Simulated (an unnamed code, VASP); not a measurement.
MgZnO4 in VASP and in the unnamed code

```xyz
6
Lattice="2.8928 0.0000 0.0000 0.0000 2.8928 0.0000 0.0000 0.0000 8.7636" Properties=species:S:1:pos:R:3 pbc="T T T"
Mg    0.0000    0.0000    0.0000
Zn    1.4464    1.4464    4.3818
O     0.0000    0.0000    5.1849
O     1.4464    1.4464    0.7797
O     1.4464    1.4464    7.9839
O     0.0000    0.0000    3.5788
```

Change from the starting cell: species swapped into the PrDyC4 type (P4/mmm, No. 123).

Alike in both runs: functional PBE; k mesh 6 × 6 × 4; occupations gaussian, width 0.1 eV; no spin polarisation.

The unnamed code relaxed the structure, and its values are those at the end. VASP's run is a single point on that final structure, the one shown.

|  | VASP | unnamed code |
| --- | --- | --- |
| version | VASP 6.6.1 | unnamed code |
| potentials or method | VASP PAW PBE potentials, release 64 (Mg_sv, Zn, O), cutoff 600 eV | scalar-relativistic, plane waves, PAW |
| valence electrons in the cell | 46 | 46 |

```tsv
	VASP	unnamed code	unnamed code less VASP
gap on the k mesh at the Fermi level (eV)	0.87	0.89	+0.022
least direct gap on the mesh (eV)	1.13	1.15	+0.026
rms of the force components (eV/Å)	0.067	0.007	-0.0599
```

The functional is the same, so the differences come from potentials, cutoffs and numerics.

Noted on VASP's run: the cutoff is short for stress, so the pressure is rough.

Refining the calculation:

There is a fault in the input of the VASP run above. ENCUT = 600 eV leaves little margin over the default cutoff (ENMAX) of the Mg_sv potential. An incomplete basis shows most in the stress, where it acts as a false pressure (Pulay stress), and so also in a relaxed cell. The usual choice for stresses is about 1.3 times the largest ENMAX.

The run was repeated with this line in the INCAR, and nothing else changed:

```
ENCUT = 650
```

|  | first run | second run |
| --- | --- | --- |
| pressure (GPa) | 0.50 | 0.35 |
| gap on the k mesh (eV) | 0.87 | 0.87 |
| largest force on an atom (eV/Å) | 0.153 | 0.146 |

Here the changes are small in absolute terms, which could only be known by checking.

Both runs used VASP 6.6.1, the later one in a build with local bug fixes that don't change this comparison.

Launch commands:

- VASP: `mpirun -np 1 vasp_std > vasp.out`
- unnamed code: `dft run input.yaml --threads 1 --pin off --max-ram 2560MiB --backend cpu --events-out ev --progress --plain --runs-dir out`
